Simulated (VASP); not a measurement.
# Ir (R-3m) in VASP: relaxation of cell and atoms with PBE

Aim: the relaxation of cell and atoms of Ir with PBE.

Everything below comes from runs of VASP 6.6.1. Logs are shortened: lines on timing, memory, paths and dates and some standing lists are left out, and cuts for length are marked.

### 1 The cell of the first run

The structure is trigonal, space group R-3m (No. 166). Conventional cell: a = 2.748 Å, b = 2.748 Å, c = 20.040 Å, α = 90.00°, β = 90.00°, γ = 120.00°. Within 3.6 Å of Ir (site symmetry -3m) lie 12 Ir at 2.73 to 2.75 Å. Within 3.6 Å of Ir (site symmetry 3m) lie 12 Ir at 2.73 to 2.75 Å.

### 2 Relaxation of cell and atoms, PBE

INCAR

```
PREC = Accurate
ENCUT = 600
EDIFF = 1E-6
ISMEAR = 0
SIGMA = 0.1
LREAL = F
LASPH = T
NELM = 80
ALGO = Fast
ISIF = 3
LWAVE = F
LCHARG = F
GGA = PE
IBRION = 2
NSW = 65
EDIFFG = -0.01
KPAR = 4
```

KPOINTS

```
Automatic mesh
0
Gamma
  18 18 3
```

POSCAR

```
Ir
1.0
    2.7480528853      0.0000000000      0.0000000000
   -1.3740264427      2.3798836096      0.0000000000
    0.0000000000      0.0000000000     20.0402996367
Ir
9
Direct
    0.0000000000      0.0000000000      0.0000000000
    0.3333333333      0.6666666667      0.1111111111
    0.0000000000      0.0000000000      0.2222222222
    0.3333333333      0.6666666667      0.3333333333
    0.6666666667      0.3333333333      0.4444444444
    0.3333333333      0.6666666667      0.5555555556
    0.6666666667      0.3333333333      0.6666666667
    0.0000000000      0.0000000000      0.7777777778
    0.6666666667      0.3333333333      0.8888888889
```

Potentials or basis: VASP PAW PBE potentials, release 64 (Ir).

On the command line:

```bash
cat potpaw_PBE.64/Ir/POTCAR > POTCAR
mpirun -np 4 vasp_std > vasp.out
```

OUTCAR:

```text
PREC = Accurate
   ENCUT = 600
   EDIFF = 1E-6
   ISMEAR = 0
   LREAL = F
   LASPH = T
   NELM = 80
   ISIF = 3
   GGA = PE
   IBRION = 2
   NSW = 65
   EDIFFG = -0.01

 ion  position               nearest neighbor table
   1  0.000  0.000  0.000-   2 2.73   9 2.73   9 2.73   2 2.73   9 2.73   2 2.73
   2  0.333  0.667  0.111-   1 2.73   3 2.73   1 2.73   3 2.73   1 2.73   3 2.73
   3  0.000  0.000  0.222-   4 2.73   2 2.73   4 2.73   2 2.73   4 2.73   2 2.73
   4  0.333  0.667  0.333-   5 2.73   5 2.73   3 2.73   3 2.73   3 2.73   5 2.73
   5  0.667  0.333  0.444-   4 2.73   4 2.73   4 2.73   6 2.73   6 2.73   6 2.73
   6  0.333  0.667  0.556-   7 2.73   7 2.73   7 2.73   5 2.73   5 2.73   5 2.73
   7  0.667  0.333  0.667-   6 2.73   6 2.73   8 2.73   8 2.73   8 2.73   6 2.73
   8  0.000  0.000  0.778-   7 2.73   9 2.73   7 2.73   9 2.73   7 2.73   9 2.73
   9  0.667  0.333  0.889-   1 2.73   8 2.73   1 2.73   8 2.73   1 2.73   8 2.73

  LATTYP: Found a hexagonal cell.
 ALAT       =     2.7480528853
 C/A-ratio  =     7.2925451122

  Lattice vectors:

 A1 = (   2.7480528853,   0.0000000000,   0.0000000000)
 A2 = (  -1.3740264427,   2.3798836096,   0.0000000000)
 A3 = (   0.0000000000,   0.0000000000,  20.0402996367)

Analysis of symmetry for initial positions (statically):
=====================================================================
 Subroutine PRICEL returns following result:

  LATTYP: Found a trigonal (rhomboedric) cell.
 ALAT       =     6.8659303280
 COS(alpha) =     0.9199020516

  Lattice vectors:

 A1 = (  -1.3740264425,   0.7932945365,  -6.6800998782)
 A2 = (   1.3740264424,   0.7932945367,  -6.6800998802)
 A3 = (   0.0000000002,  -1.5865890731,  -6.6800998782)

   3 primitive cells build up your supercell.

 Routine SETGRP: Setting up the symmetry group for a
 hexagonal supercell.

 Subroutine GETGRP returns: Found 12 space group operations
 (whereof 12 operations were pure point group operations)
 out of a pool of 24 trial point group operations.

The static configuration has the point symmetry D_3d.

Analysis of symmetry for dynamics (positions and initial velocities):
=====================================================================
 Subroutine PRICEL returns following result:

  LATTYP: Found a trigonal (rhomboedric) cell.
 ALAT       =     6.8659303280
 COS(alpha) =     0.9199020516

  Lattice vectors:

 A1 = (  -1.3740264425,   0.7932945365,  -6.6800998782)
 A2 = (   1.3740264424,   0.7932945367,  -6.6800998802)
 A3 = (   0.0000000002,  -1.5865890731,  -6.6800998782)

   3 primitive cells build up your supercell.

 Routine SETGRP: Setting up the symmetry group for a
 hexagonal supercell.

 Subroutine GETGRP returns: Found 12 space group operations
 (whereof 12 operations were pure point group operations)
 out of a pool of 24 trial point group operations.

The dynamic configuration has the point symmetry D_3d.

 Subroutine INISYM returns: Found 12 space group operations
 (whereof 12 operations are pure point group operations),
 and found     3 'primitive' translations

----------------------------------------------------------------------------------------

                                     Primitive cell

  volume of cell :      43.6882

  direct lattice vectors                    reciprocal lattice vectors
    -1.374026443  0.793294536 -6.680099878    -0.363894016  0.210094308 -0.049899454
     1.374026442  0.793294537 -6.680099880     0.363894016  0.210094308 -0.049899454
     0.000000000 -1.586589073 -6.680099878     0.000000000 -0.420188616 -0.049899454

  length of vectors
     6.865930328  6.865930330  6.865930328     0.423141145  0.423141145  0.423141145

  position of ions in fractional coordinates (direct lattice)
     0.000000000  0.000000000  0.000000000
     0.222222222  0.222222222  0.222222222
     0.777777778  0.777777778  0.777777778

  ion indices of the primitive-cell ions
   primitive index   ion index
                 1           1
                 2           8
                 3           3

----------------------------------------------------------------------------------------

 KPOINTS: Automatic mesh

Automatic generation of k-mesh.
 Grid dimensions read from file:
 generate k-points for:   18   18    3

 Generating k-lattice:

  Cartesian coordinates                     Fractional coordinates (reciprocal lattice)
     0.020216334  0.011671906  0.000000000     0.055555556 -0.000000000  0.000000000
     0.000000000  0.023343812  0.000000000     0.000000000  0.055555556  0.000000000
     0.000000000  0.000000000  0.016633151     0.000000000  0.000000000  0.333333333

  Length of vectors
     0.023343812  0.023343812  0.016633151

  Shift w.r.t. Gamma in fractional coordinates (k-lattice)
     0.000000000  0.000000000  0.000000000

 Subroutine IBZKPT returns following result:
 ===========================================

 Found    101 irreducible k-points:

 Following reciprocal coordinates:
            Coordinates               Weight
  0.000000  0.000000  0.000000      1.000000
  0.055556  0.000000  0.000000      6.000000
  0.111111  0.000000  0.000000      6.000000
  0.166667  0.000000  0.000000      6.000000
  0.222222  0.000000  0.000000      6.000000
  0.277778  0.000000  0.000000      6.000000
[... 16 lines left out ...]
  0.333333  0.111111  0.000000     12.000000
  0.388889  0.111111  0.000000     12.000000
 [... further k-points ...]
   k-points           NKPTS =    101   k-points in BZ     NKDIM =    101   number of bands    NBANDS=     48
   number of dos      NEDOS =    301   number of ions     NIONS =      9
   total plane-waves  NPLWV =  92160
   dimension x,y,z NGX =    24 NGY =   24 NGZ =  160
   dimension x,y,z NGXF=    48 NGYF=   48 NGZF=  320
   ions per type =               9
   NGX,Y,Z   is equivalent  to a cutoff of  14.52, 14.52, 13.27 a.u.
   NGXF,Y,Z  is equivalent  to a cutoff of  29.04, 29.04, 26.55 a.u.
 SYSTEM =  unknown system
   PREC   = accura    normal or accurate (medium, high low for compatibility)
   ISTART =      0    job   : 0-new  1-cont  2-samecut
   ICHARG =      2    charge: 1-file 2-atom 10-const
   ISPIN  =      1    spin polarized calculation?
   LNONCOLLINEAR =      F non collinear calculations
   LSORBIT =      F    spin-orbit coupling
   LASPH  =      T    aspherical Exc in radial PAW
   ENCUT  =  600.0 eV  44.10 Ry    6.64 a.u.   5.49  5.49 40.03*2*pi/ulx,y,z
   NELM   =     80;   NELMIN=  2; NELMDL= -5     # of ELM steps
   EDIFF  = 0.1E-05   stopping-criterion for ELM
   LREAL  =      F    real-space projection
   EDIFFG = -.1E-01   stopping-criterion for IOM
   NSW    =     65    number of steps for IOM
   IBRION =      2    ionic relax: 0-MD 1-quasi-New 2-CG
   NFREE  =      1    steps in history (QN), initial steepest desc. (CG)
   ISIF   =      3    stress and relaxation
   ISYM   =      2    0-nonsym 1-usesym 2-fastsym
   POTIM  = 0.5000    time-step for ionic-motion
   TEBEG  =    0.0;   TEEND  =   0.0 temperature during run
   PSTRESS=    0.0 pullay stress
   NELECT =      81.0000    total number of electrons
   NUPDOWN=      -1.0000    fix difference up-down
   EMIN   =  10.00;   EMAX   =-10.00  energy-range for DOS
   EFERMI =   0.00;   METHOD = LEGACY
   ISMEAR =     0;   SIGMA  =   0.10  broadening in eV -4-tet -1-fermi 0-gaus
   EFERMI_NEDOS =   21; number of points for ismear=-14 and -15
   IALGO  =     68    algorithm
   IMIX   =      4    mixing-type and parameters
     AMIX     =   0.40;   BMIX     =  1.00
     AMIX_MAG =   1.60;   BMIX_MAG =  1.00
  volume/ion in A,a.u.               =      14.56        98.27
  Fermi-wavevector in a.u.,A,eV,Ry     =   1.394467  2.635160 26.457039  1.944538
  Thomas-Fermi vector in A             =   2.518013
   LORBIT       =      0    0 simple, 1 ext, 2 COOP (PROOUT), +10 PAW based schemes
   GGA     = PE    functional components
   LHFCALC =     F    Hartree Fock is set to
   AEXX    =    0.0000 exact exchange contribution
   IVDW    =     0    specifies the selected vdW correction
   LEPSILON=     F    determine dielectric tensor
   LRPA    =     F    only Hartree local field effects (RPA)
 conjugate gradient relaxation of ions
 non-spin polarized calculation
 RMM-DIIS sequential band-by-band and
 Gauss-broadening in eV      SIGMA  =   0.10
  energy-cutoff  :      600.00
  volume of cell :      131.06
 maximum number of plane-waves:      4473
 NGX is ok and might be reduce to    24
   NGX = 11   NGY = 11   NGZ = 81

--------------------------------------- Ionic step        1  -------------------------------------------

 number of electron      80.9999997 magnetization

 Free energy of the ion-electron system (eV)
  ---------------------------------------------------
  ext. energy  EPLUGINS =         0.00000000
  ---------------------------------------------------
  free energy    TOTEN  =       -79.22869976 eV

  energy without entropy =      -79.17812612  energy(sigma->0) =      -79.20341294

------------------------ aborting loop because EDIFF is reached ----------------------------------------

  FORCE on cell =-STRESS in cart. coord.  units (eV):
  Direction    XX          YY          ZZ          XY          YZ          ZX
  --------------------------------------------------------------------------------------
  -------------------------------------------------------------------------------------
  Total       -0.7283181     -0.7283181      1.5245462      0.0000000      0.0000000      0.0000000
  in kB       -8.9032116     -8.9032116     18.6365778      0.0000000      0.0000000      0.0000000
  external PRESSURE =       0.2767182 kB  Pullay stress =       0.0000000 kB
[... 243 lines left out ...]
  energy  without entropy=      -79.2045364072  energy(sigma->0) =      -79.22818011

--------------------------------------- Ionic step        7  -------------------------------------------

 number of electron      80.9999997 magnetization

 Free energy of the ion-electron system (eV)
  ---------------------------------------------------
  ext. energy  EPLUGINS =         0.00000000
  ---------------------------------------------------
  free energy    TOTEN  =       -79.25215458 eV

  energy without entropy =      -79.20495653  energy(sigma->0) =      -79.22855555

 E-fermi :   9.9536     XC(G=0): -13.8159

 val. band max:        9.9530110610   @ k =  -0.2778  -0.3889   0.3333
 cond. band min:       9.9535698907   @ k =   0.2778   0.2778   0.3333
 fundamental gap:      0.0005588297
 Fermi energy:         9.9535623578

 k-point     1 :       0.0000    0.0000    0.0000
  band No.  band energies     occupation
      1      -0.9003      2.00000
      2      -0.3809      2.00000
      3      -0.3809      2.00000
      4       0.9218      2.00000
      5       0.9218      2.00000
      6       1.9436      2.00000
[... 1213 lines left out ...]
     47      12.3630      0.00000
     48      12.4083      0.00000

 [... further k-points ...]
[... 5 lines left out ...]
  --------------------------------------------------------------------------------------
  -------------------------------------------------------------------------------------
  Total        0.0107752      0.0107752      0.0202022     -0.0000000     -0.0000000      0.0000000
  in kB        0.1317193      0.1317193      0.2469570     -0.0000000     -0.0000000      0.0000000
  external PRESSURE =       0.1701319 kB  Pullay stress =       0.0000000 kB
[... 24 lines left out ...]
  FREE ENERGIE OF THE ION-ELECTRON SYSTEM (eV)
  ---------------------------------------------------
  free  energy   TOTEN  =       -79.2521545792 eV

  energy  without entropy=      -79.2049565278  energy(sigma->0) =      -79.22855555

 reached required accuracy - stopping structural energy minimisation
```

Wall time 38 min (4 MPI ranks of Oxide Virtual Turin-like, shared host); peak memory 0.67 GiB.

What came out:

* Free energy: -79.2522 eV
* Energy gained by relaxing: 2.6 meV/atom
* Ionic steps: 7
* Pressure after relaxing: 0.0 GPa

The path:
| step | energy change (eV) | largest force (eV/Å) | pressure (GPa) | volume (Å³) |
| --- | --- | --- | --- | --- |
| 1 | 0.0000 | 0.3561 | 0.03 | 131.06 |
| 2 | -0.0216 | 0.0037 | -0.08 | 131.11 |
| 3 | -0.0225 | 0.0570 | -0.09 | 131.10 |
| 4 | -0.0231 | 0.0285 | 0.33 | 130.95 |
| 5 | -0.0234 | 0.0049 | 0.18 | 131.00 |
| 6 | -0.0231 | 0.0086 | -0.49 | 131.26 |
| 7 | -0.0235 | 0.0017 | 0.02 | 131.07 |

Final structure:
```
Ir
1.0
     2.74086    0.00000    0.00000
    -1.37043    2.37366    0.00000
     0.00000    0.00000   20.14567
Ir
9
Direct
  0.00000 0.00000 0.00000
  0.33333 0.66667 0.11029
  0.00000 0.00000 0.22305
  0.33333 0.66667 0.33333
  0.66667 0.33333 0.44362
  0.33333 0.66667 0.55638
  0.66667 0.33333 0.66667
  0.00000 0.00000 0.77695
  0.66667 0.33333 0.88971
```

Caveat: the highest band isn't always empty, so the run may have too few bands; spin-orbit coupling is left out, which moves the levels of the heavy elements.

Refining the calculation:

The output of the VASP run above holds a warning:

```
Your highest band is occupied at some k-points! Unless you are
performing a calculation for an insulator or semiconductor, without
unoccupied bands, you have included TOO FEW BANDS!! Please increase
the parameter NBANDS in file INCAR to ensure that the highest band
is unoccupied at all k-points. It is always recommended to include
a few unoccupied bands to accelerate the convergence of
molecular-dynamics runs (even for insulators or semiconductors),
since the presence of unoccupied bands improves wavefunction
prediction and helps to suppress 'band-crossings'.
```

With 48 bands the highest one wasn't always empty. A run without an empty band can't tell whether further states should be occupied, and if they should, its results are off.

So the calculation was run again with this line in the INCAR, all else as before:

```
NBANDS = 68
```

The warning no longer appears.

|  | first run | second run |
| --- | --- | --- |
| energy per atom, σ → 0 (eV) | -8.8032 | -8.8032 |
| relaxed volume per atom (Å³) | 14.56 | 14.56 |
| relaxed length of the first cell vector (Å) | 2.741 | 2.741 |
| relaxed length of the third cell vector (Å) | 20.146 | 20.146 |

Here the values hardly move, which could only be known by checking.

Both runs used VASP 6.6.1, the later one in a build with local bug fixes. The second took 57 min on one core of an Intel Xeon 6975P-C, on a shared host.
